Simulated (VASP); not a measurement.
**GW-BSE spectrum of PbSe (Clausthalite)**

Wanted: the lowest vertical excitons of PbSe (Clausthalite) and its absorption. The cell is of the rock-salt type, one of the forms listed for this formula, which need not be the common one. The start is a cell from a database of measured crystal structures.

Program: VASP 6.6.1. Level of theory: LDA; plane waves and PAW (Pb_d_GW, Se_GW), in the first sound run; inputs show where later runs differ. Results are calculated unless marked as measured.

**What experiment says.**

“Multiple valence bands convergence and strong phonon scattering lead to high thermoelectric performance in p-type PbSe” (2022, pmc:9296461) reports for PbSe, cubic rock salt, by infrared diffuse reflectance (undoped, melt-grown polycrystalline PbSe, 300 K): band gap (optical gap from Kubelka-Munk analysis) about 0.24 eV [optical gap from Kubelka-Munk diffuse reflectance of a polycrystalline sample …].

### Step 1. Starting point

It takes space group Fm-3m (No. 225, cubic). Conventional cell: a = 6.121 Å, b = 6.121 Å, c = 6.121 Å, α = 90.00°, β = 90.00°, γ = 90.00°. Pb has 6 Se at 3.06 Å nearest. Nearest to Se lie 6 Pb at 3.06 Å. Farther neighbours and most contacts between anions are not listed.

### Step 2. Ground state

The orbitals come from a self-consistent LDA run with a tight EDIFF and a narrow smearing. KPOINTS_OPT adds the bands along a path, which shows whether the mesh holds the band edges.

Input file INCAR:

```
SYSTEM = PbSe
PREC = Accurate
ENCUT = 300
EDIFF = 1E-08
NELM = 100
ISMEAR = 0
SIGMA = 0.01
LREAL = .FALSE.
ALGO = Normal
GGA = CA
NBANDS = 17
LORBIT = 11
LWAVE = .TRUE.
LCHARG = .FALSE.
KPAR = 8
```

Input file POSCAR:

```
PbSe
1.0
    0.0000000000      3.0606500000      3.0606500000
    3.0606500000      0.0000000000      3.0606500000
    3.0606500000      3.0606500000      0.0000000000
Pb Se
1 1
Direct
    0.0000000000      0.0000000000      0.0000000000
    0.5000000000      0.5000000000      0.5000000000
```

Input file KPOINTS:

```
Automatic mesh
0
Gamma
6 6 6
0 0 0
```

Input file KPOINTS_OPT:

```
Line mode
12
Line-mode
Reciprocal
  0.00000000   0.00000000   0.00000000 GAMMA
  0.50000000   0.00000000   0.50000000 X

  0.50000000   0.00000000   0.50000000 X
  0.50000000   0.25000000   0.75000000 W

  0.50000000   0.25000000   0.75000000 W
  0.37500000   0.37500000   0.75000000 K

  0.37500000   0.37500000   0.75000000 K
  0.00000000   0.00000000   0.00000000 GAMMA

  0.00000000   0.00000000   0.00000000 GAMMA
  0.50000000   0.50000000   0.50000000 L

  0.50000000   0.50000000   0.50000000 L
  0.62500000   0.25000000   0.62500000 U

  0.62500000   0.25000000   0.62500000 U
  0.50000000   0.25000000   0.75000000 W

  0.50000000   0.25000000   0.75000000 W
  0.50000000   0.50000000   0.50000000 L

  0.50000000   0.50000000   0.50000000 L
  0.37500000   0.37500000   0.75000000 K

  0.62500000   0.25000000   0.62500000 U
  0.50000000   0.00000000   0.50000000 X
```

The projector-augmented-wave data sets are Pb_d_GW and Se_GW (LDA family, release 64).

Started as:

```
> mpirun -np 8 vasp_std
```

Log:

```text
[banner, memory and clock lines left out]
running    8 mpi-ranks, on    1 nodes
 distrk:  each k-point on    1 cores,    8 groups
 distr:  one band on    1 cores,    1 groups

 POSCAR found type information on POSCAR PbSe
 POSCAR found :  2 types and       2 ions
|                                                                             |
|           W    W    AA    RRRRR   N    N  II  N    N   GGGG   !!!           |
|           W    W   A  A   R    R  NN   N  II  NN   N  G    G  !!!           |
|           W    W  A    A  R    R  N N  N  II  N N  N  G       !!!           |
|           W WW W  AAAAAA  RRRRR   N  N N  II  N  N N  G  GGG   !            |
|           WW  WW  A    A  R   R   N   NN  II  N   NN  G    G                |
|           W    W  A    A  R    R  N    N  II  N    N   GGGG   !!!           |
|                                                                             |
|     For optimal performance we recommend to set                             |
|       NCORE = 2 up to number-of-cores-per-socket                            |
|     NCORE specifies how many cores store one orbital (NPAR=cpu/NCORE).      |
|     This setting can greatly improve the performance of VASP for DFT.       |
|     The default, NCORE=1 might be grossly inefficient on modern             |
|     multi-core architectures or massively parallel machines. Do your [...]  |
|     Unfortunately you need to use the default for GW and RPA                |
|     calculations (for HF NCORE is supported but not extensively tested      |
|     yet).                                                                   |
|                                                                             |

 LDA part: xc-table for (Slater(with rela. corr.)+CA(PZ))
 , standard interpolation
 POSCAR, INCAR and KPOINTS ok, starting setup
 FFT: planning ... GRIDC
 FFT: planning ... GRID_SOFT
 FFT: planning ... GRID
 WAVECAR not read
 entering main loop
       N       E                     dE             d eps       ncg     rms          rms(c)
DAV:   1     0.116248231371E+03    0.11625E+03   -0.78658E+03   692   0.131E+03
DAV:   2    -0.423373477534E+01   -0.12048E+03   -0.11776E+03   723   0.354E+02
DAV:   3    -0.963281839403E+01   -0.53991E+01   -0.53709E+01   821   0.713E+01
DAV:   4    -0.972567025656E+01   -0.92852E-01   -0.92810E-01   765   0.792E+00
DAV:   5    -0.972919976349E+01   -0.35295E-02   -0.35294E-02   836   0.157E+00    0.208E+00
DAV:   6    -0.945617784428E+01    0.27302E+00   -0.99264E-01   880   0.799E+00    0.750E-01
DAV:   7    -0.944477609056E+01    0.11402E-01   -0.86340E-02   744   0.178E+00    0.382E-01
DAV:   8    -0.944297454415E+01    0.18015E-02   -0.69231E-03   727   0.153E+00    0.557E-02
DAV:   9    -0.944286546148E+01    0.10908E-03   -0.15121E-03   824   0.588E-01    0.249E-02
DAV:  10    -0.944285277048E+01    0.12691E-04   -0.97299E-05   736   0.613E-02    0.889E-03
DAV:  11    -0.944285249453E+01    0.27595E-06   -0.17255E-05   776   0.477E-02    0.281E-03
DAV:  12    -0.944285232627E+01    0.16825E-06   -0.84986E-07   744   0.840E-03    0.748E-04
DAV:  13    -0.944285232712E+01   -0.84901E-09   -0.29540E-08   756   0.271E-03
   1 F= -.94428523E+01 E0= -.94428523E+01  d E =-.113315E-27
 Start KPOINTS_OPT (optional k-point list driver)
k-point batch [1-16\120]
       N       E                     dE             ncg
DAV:   1    -0.488754808115E+04   -0.10342E+05      700
DAV:   2    -0.688312838237E+04   -0.19956E+04      770
DAV:   3    -0.695910326136E+04   -0.75975E+02      766
DAV:   4    -0.696025943052E+04   -0.11562E+01      758
DAV:   5    -0.696030966453E+04   -0.50234E-01      880
DAV:   6    -0.696031015826E+04   -0.49373E-03      768
DAV:   7    -0.696031017340E+04   -0.15134E-04      912
DAV:   8    -0.696031017352E+04   -0.12695E-06      760
DAV:   9    -0.696031017353E+04   -0.27194E-08      704
[...]
k-point batch [113-120\120]
       N       E                     dE             ncg
DAV:   1     0.206049808480E+04   -0.69727E+04      341
DAV:   2     0.108034655236E+04   -0.98015E+03      373
DAV:   3     0.104258302884E+04   -0.37764E+02      404
DAV:   4     0.104215894815E+04   -0.42408E+00      392
DAV:   5     0.104214109795E+04   -0.17850E-01      480
DAV:   6     0.104214093708E+04   -0.16087E-03      400
DAV:   7     0.104214092998E+04   -0.70998E-05      456
DAV:   8     0.104214092993E+04   -0.55876E-07      408
DAV:   9     0.104214092993E+04   -0.17787E-08      328
 writing wavefunctions
```

Elapsed: 19 s, on 8 MPI ranks of AMD EPYC 7571, shared host; peak memory 1 GiB; 1.9 min of CPU time.

The logs omit lines about the potential files and the build; timing stands in the text.

OUTCAR, selected parts (step 2):

```text
ion  position               nearest neighbor table
   1  0.000  0.000  0.000-
   2  0.500  0.500  0.500-

  LATTYP: Found a face centered cubic cell.
 ALAT       =     6.1213000000

 Subroutine GETGRP returns: Found 48 space group operations
 (whereof 48 operations were pure point group operations)

The static configuration has the point symmetry O_h .

 Found     16 irreducible k-points:

   k-points           NKPTS =     16   k-points in BZ     NKDIM =     16   number of bands    NBANDS=     17

   dimension x,y,z NGX =    24 NGY =   24 NGZ =   24
   dimension x,y,z NGXF=    48 NGYF=   48 NGZF=   48

   ENCUT  =  300.0 eV  22.05 Ry    4.70 a.u.   6.11  6.11  6.11*2*pi/ulx,y,z

   NELECT =      22.0000    total number of electrons

 k-points in reciprocal lattice and weights: Automatic mesh
   0.00000000  0.00000000  0.00000000       0.005
   0.16666667  0.00000000  0.00000000       0.037
   0.33333333  0.00000000  0.00000000       0.037
   0.50000000  0.00000000  0.00000000       0.019
   0.16666667  0.16666667  0.00000000       0.028
   0.33333333  0.16666667  0.00000000       0.111
   0.50000000  0.16666667  0.00000000       0.111
  -0.33333333  0.16666667  0.00000000       0.111
  -0.16666667  0.16666667  0.00000000       0.056
[...]
-0.33333333  0.33333333  0.16666667       0.111
  -0.33333333  0.50000000  0.16666667       0.056

 average (electrostatic) potential at core
       1 -52.8088       2 -61.0257

 E-fermi :   3.1341

 k-point     1 :       0.0000    0.0000    0.0000
  band No.  band energies     occupation
    ...
      7     -10.5677      2.00000
      8      -3.3351      2.00000
      9       1.1792      2.00000
     10       1.1792      2.00000
     11       1.1792      2.00000
     12       7.6487      0.00000
     13       7.6487      0.00000
     14       7.6487      0.00000
     15       9.5327      0.00000
     16       9.5327      0.00000
    ...

 k-point     2 :       0.1667    0.0000    0.0000
  band No.  band energies     occupation
    ...
      7     -10.3597      2.00000
      8      -3.9809      2.00000
      9       1.2544      2.00000
     10       1.2544      2.00000
     11       1.6149      2.00000
     12       6.0787      0.00000
     13       6.6175      0.00000
     14       6.6175      0.00000
     15       9.2844      0.00000
     16      10.1092      0.00000
    ...

 k-point     3 :       0.3333    0.0000    0.0000
  band No.  band energies     occupation
    ...
      7      -9.8424      2.00000
      8      -5.1783      2.00000
      9       1.4587      2.00000
     10       1.4587      2.00000
     11       2.3468      2.00000
     12       4.2979      0.00000
     13       5.2424      0.00000
     14       5.2424      0.00000
     15      10.0328      0.00000
     16      11.5638      0.00000
    ...

  Total       -0.9443093     -0.9443093     -0.9443093      0.0000000      0.0000000      0.0000000
  in kB      -26.3848031    -26.3848031    -26.3848031      0.0000000      0.0000000      0.0000000
  external PRESSURE =     -26.3848031 kB  Pullay stress =       0.0000000 kB

  energy-cutoff  :      300.00
  volume of cell :       57.34
      direct lattice vectors                 reciprocal lattice vectors
     0.000000000  3.060650000  3.060650000    -0.163363991  0.163363991  0.163363991
     3.060650000  0.000000000  3.060650000     0.163363991 -0.163363991  0.163363991
     3.060650000  3.060650000  0.000000000     0.163363991  0.163363991 -0.163363991

 POSITION                                       TOTAL-FORCE (eV/Angst)
 -----------------------------------------------------------------------------------
      0.00000      0.00000      0.00000         0.000000      0.000000      0.000000
      3.06065      3.06065      3.06065        -0.000000     -0.000000     -0.000000
 -----------------------------------------------------------------------------------
    total drift:                                0.000000     -0.000000     -0.000000

  FREE ENERGIE OF THE ION-ELECTRON SYSTEM (eV)
  ---------------------------------------------------
  free  energy   TOTEN  =        -9.4428523271 eV

  energy  without entropy=       -9.4428523271  energy(sigma->0) =       -9.44285233

 total charge
# of ion       s       p       d       f       tot
--------------------------------------------------
    1        3.483   0.549   9.850   0.015  13.896
    2        1.466   2.281   0.018   0.000   3.764
--------------------------------------------------
tot          4.949   2.829   9.867   0.015  17.660

[... 3 further parts left out ...]
```

This step gave:

| Property | Result |
| --- | --- |
| free energy (TOTEN) | -9.443 eV |
| Fermi energy | 3.134 eV |
| pressure | -2.638 GPa |
| least gap on mesh and path | 0.1570 eV |
| least direct gap on mesh and path | 0.1570 eV |

The highest empty bands on the path are converged less tightly, to about 0.1 eV. Electronic bands along the path, in eV, zero at the valence-band top; v1 is the highest filled band, c1 the lowest empty one:

| point | v4 | v3 | v2 | v1 | c1 | c2 | c3 | c4 |
| --- | --- | --- | --- | --- | --- | --- | --- | --- |
| Γ | -6.39 | -1.87 | -1.87 | -1.87 | 4.60 | 4.60 | 4.60 | 6.48 |
| 0.55 of the way | -7.51 | -2.71 | -2.71 | -2.07 | 2.69 | 4.32 | 4.74 | 4.74 |
| X | -7.45 | -5.02 | -3.25 | -3.25 | 3.62 | 5.50 | 5.50 | 5.94 |
| 0.55 of the way | -7.84 | -4.78 | -3.64 | -2.09 | 3.49 | 4.11 | 5.56 | 6.14 |
| W | -8.08 | -4.26 | -4.26 | -0.78 | 1.78 | 4.86 | 4.86 | 7.64 |
| 0.45 of the way | -8.09 | -4.50 | -3.72 | -1.31 | 2.33 | 4.42 | 5.19 | 6.59 |
| K | -8.10 | -4.61 | -2.73 | -2.42 | 3.31 | 3.93 | 5.34 | 5.74 |
| 0.45 of the way | -8.01 | -3.07 | -1.37 | -0.39 | 1.01 | 1.99 | 4.15 | 7.26 |
| Γ | -6.39 | -1.87 | -1.87 | -1.87 | 4.60 | 4.60 | 4.60 | 6.48 |
| 0.45 of the way | -7.46 | -1.73 | -1.73 | -1.17 | 2.31 | 3.02 | 3.02 | 6.34 |
| L | -8.86 | -1.45 | -1.45 | 0.00 | 0.16 | 1.60 | 1.60 | 8.42 |
| 0.45 of the way | -8.65 | -3.01 | -1.95 | -1.26 | 1.54 | 2.39 | 3.59 | 7.52 |
| U | -8.10 | -4.61 | -2.73 | -2.42 | 3.31 | 3.93 | 5.34 | 5.74 |
| 0.45 of the way | -8.09 | -4.53 | -3.56 | -1.50 | 2.52 | 4.33 | 5.24 | 6.38 |
| W | -8.08 | -4.26 | -4.26 | -0.78 | 1.78 | 4.86 | 4.86 | 7.64 |
| 0.45 of the way | -8.48 | -3.43 | -3.10 | -0.82 | 1.35 | 3.60 | 4.22 | 7.50 |
| L | -8.86 | -1.45 | -1.45 | 0.00 | 0.16 | 1.60 | 1.60 | 8.42 |
| 0.55 of the way | -8.57 | -3.39 | -2.10 | -1.51 | 1.90 | 2.66 | 4.05 | 7.21 |
| K | -8.10 | -4.61 | -2.73 | -2.42 | 3.31 | 3.93 | 5.34 | 5.74 |
| jump to U | -8.10 | -4.61 | -2.73 | -2.42 | 3.31 | 3.93 | 5.34 | 5.74 |
| 0.55 of the way | -7.64 | -4.93 | -3.14 | -3.05 | 3.76 | 5.08 | 5.26 | 5.80 |
| X | -7.45 | -5.02 | -3.25 | -3.25 | 3.62 | 5.50 | 5.50 | 5.94 |

Of the projections kept (Pb, Se), the largest for each band there, as a share of the weight inside these atoms' spheres; weight between the spheres isn't counted:

| point | v4 | v3 | v2 | v1 | c1 | c2 | c3 | c4 |
| --- | --- | --- | --- | --- | --- | --- | --- | --- |
| Γ | Pb 0.67 | Se 0.84 | Se 0.84 | Se 0.84 | Pb 0.83 | Pb 0.83 | Pb 0.83 | Se 0.52 |
| X | Pb 0.92 | Se 0.64 | Se 0.73 | Se 0.73 | Pb 0.57 | Pb 0.59 | Pb 0.59 | Se 0.67 |
| W | Pb 0.95 | Se 0.67 | Se 0.67 | Se 0.79 | Pb 0.86 | Se 0.69 | Se 0.69 | Pb 0.74 |
| K | Pb 0.94 | Se 0.65 | Se 0.76 | Se 0.59 | Se 0.54 | Pb 0.63 | Se 0.67 | Pb 0.76 |
| Γ | Pb 0.67 | Se 0.84 | Se 0.84 | Se 0.84 | Pb 0.83 | Pb 0.83 | Pb 0.83 | Se 0.52 |
| L | Pb 0.90 | Se 0.94 | Se 0.94 | Se 0.57 | Pb 0.68 | Pb 0.92 | Pb 0.92 | Se 0.75 |

The electronic bands as a text plot (rows in eV, shown from -8.0 to 4.6 only):

```
    4.4 |+++++ +   ++  +   +++ +++++         +  ++  +         +
    3.8 |     ++++++    ++    + +  ++       +  +    ++     + ++++
    3.3 | +   +         ++     ++   ++        ++     ++   + ++
    2.8 |    +      +     +    +     ++    + ++ +     +    ++
    2.3 |  +           +  +++ +        +    ++         + ++
    1.7 |   +        ++    + +        + +++++    ++++  +++ +
    1.2 |                   +++        +             ++   +
    0.7 |                               +  +           + +
    0.2 |                                ++             +
   -0.4 |                    **         ***            * *
   -0.9 |  **        **    **         **   *     ******   *
   -1.4 | *            *  * *****   *********          *** *
   -1.9 |*** *      *   * **   *******      *** *      * ****
   -2.5 |   **     *     *                 * ***     **   * ***
   -3.0 |     *****     *    **             *  *     *        ***
   -3.5 |      *  ***  *   **                *  *   *      *
   -4.1 |            **   *                   *  ***        *
   -4.6 |       *   ******                     ***           **
   -5.1 |        ***                                           **
   -5.6 |
   -6.2 |                         *
   -6.7 |***                    ** **
   -7.2 |   *    *             *     *
   -7.7 |    **** ***         *       *                       ***
         Γ       X    W  K        Γ      L     U  W     L   K|U X
```

The cell has a gap of 0.157 eV on mesh and path and a pressure of -2.6 GPa, which holds the misfit of the given cell and coordinates with this functional, and any error of cutoff, mesh and data sets. Spin-orbit coupling is left out, which can shift or reorder these edges.

### Step 3. Empty bands

ALGO = Exact makes the empty bands from the converged ground state in one step. LOPTICS writes the k-derivatives of the orbitals (WAVEDER), which give the long-wavelength limit of the screening.

Input file INCAR:

```
SYSTEM = PbSe
PREC = Accurate
ENCUT = 300
ISMEAR = 0
SIGMA = 0.01
LREAL = .FALSE.
GGA = CA
NBANDS = 136
ALGO = Exact
NELM = 1
LWAVE = .TRUE.
LCHARG = .FALSE.
LOPTICS = .TRUE.
NEDOS = 1000
CSHIFT = 0.1
```

POSCAR is that of step 2.

KPOINTS is that of step 2.

Started as:

```
> mpirun -np 8 vasp_std
```

Log:

```text
[banner, memory and clock lines left out]
running    8 mpi-ranks, on    1 nodes
 distrk:  each k-point on    8 cores,    1 groups
 distr:  one band on    1 cores,    8 groups

 POSCAR found type information on POSCAR PbSe
 POSCAR found :  2 types and       2 ions
 [... a notice as in an earlier step ...]

 LDA part: xc-table for (Slater(with rela. corr.)+CA(PZ))
 , standard interpolation
 found WAVECAR, reading the header
  number of bands has changed, file:    17 present:   136
  trying to continue reading WAVECAR, but it might fail
 POSCAR, INCAR and KPOINTS ok, starting setup
 FFT: planning ... GRIDC
 FFT: planning ... GRID_SOFT
 FFT: planning ... GRID
 reading WAVECAR
 random initialization beyond band           17
 the WAVECAR file was read successfully
 initial charge from wavefunction
 entering main loop
       N       E                     dE             d eps       ncg     rms          rms(c)
DIA:   1    -0.944285234137E+01   -0.94429E+01    0.00000E+00     0   0.000E+00
   1 F= -.94428523E+01 E0= -.94428523E+01  d E =-.296652E-18
 writing wavefunctions
 optical routines
 imaginary and real dielectric function
 recalculating local potential from charge density
 direction            1
 direction            2
 direction            3
```

Wall time 14 s (8 MPI ranks); peak memory 0.94 GiB.

Parts of OUTCAR (step 3):

```text
The static configuration has the point symmetry O_h .

 Found     16 irreducible k-points:

   k-points           NKPTS =     16   k-points in BZ     NKDIM =     16   number of bands    NBANDS=    136

   NELECT =      22.0000    total number of electrons

 E-fermi :   3.1505

 k-point     1 :       0.0000    0.0000    0.0000
  band No.  band energies     occupation
    ...
      7     -10.5674      2.00000
      8      -3.3351      2.00000
      9       1.1794      2.00000
     10       1.1794      2.00000
     11       1.1794      2.00000
     12       7.6487      0.00000
     13       7.6487      0.00000
     14       7.6487      0.00000
     15       9.5327      0.00000
     16       9.5327      0.00000
    ...

 k-point     2 :       0.1667    0.0000    0.0000
  band No.  band energies     occupation
    ...
      7     -10.3594      2.00000
      8      -3.9808      2.00000
      9       1.2546      2.00000
     10       1.2546      2.00000
     11       1.6151      2.00000
     12       6.0787      0.00000
     13       6.6175      0.00000
     14       6.6175      0.00000
     15       9.2844      0.00000
     16      10.1092      0.00000
    ...

  Total       -0.9431377     -0.9431377     -0.9431377      0.0000000     -0.0000000      0.0000000
  in kB      -26.3520667    -26.3520667    -26.3520667      0.0000000     -0.0000000      0.0000000
  external PRESSURE =     -26.3520667 kB  Pullay stress =       0.0000000 kB

 POSITION                                       TOTAL-FORCE (eV/Angst)
 -----------------------------------------------------------------------------------
      0.00000      0.00000      0.00000         0.000000     -0.000000     -0.000000
      3.06065      3.06065      3.06065        -0.000000      0.000000      0.000000
 -----------------------------------------------------------------------------------
    total drift:                                0.000000     -0.000000     -0.000000

  FREE ENERGIE OF THE ION-ELECTRON SYSTEM (eV)
  ---------------------------------------------------
  free  energy   TOTEN  =        -9.4428523414 eV

  energy  without entropy=       -9.4428523414  energy(sigma->0) =       -9.44285234

 plasma frequency squared (from intraband transitions) (eV^2)
  --------------------------------------------------------------------------------------
       0.000       0.000      -0.000
       0.000       0.000       0.000
      -0.000       0.000       0.000

[... 7 parts as in an earlier step ...]

[... 5 further parts left out ...]
```

The gap is read on the k-mesh alone, so it is an upper bound where the band edges lie off the mesh, and a coarse mesh can show a gap where there is none.

This step gave:

```yaml
gap_on_the_k_mesh: 0.1569 eV
least_direct_gap_on_the_k_mesh: 0.1569 eV
```

WAVECAR now holds 136 bands for 22 electrons. Its independent-particle dielectric tensor has xx, yy, zz = 112.3, 112.3, 112.3 on this mesh. It isn't tested for convergence in mesh or bands and lacks local fields, and at a small direct gap a coarse mesh makes it too large, which overscreens the GW step.

(Part 1 of 3 ends here.)

[Lines on the potential files, build, host, timing and source positions are cut from VASP's logs without a mark.]

[Logs are printed without paths, hosts, clocks, repeated set-up lines and the standing remarks that a program may print on its own settings, such as how far it seeks lower states.]

[Hosts, paths, dates, database ids (printed as entryN), source tags and the programs' standing remarks are cut or masked in the printed files.]

[Pressures printed for these runs are not shown converged in the cutoff: they can be off by several GPa and have the wrong sign.]

[In band tables of VASP the shares of atoms and orbitals are scaled to a sum of 1 inside the atoms' spheres.]
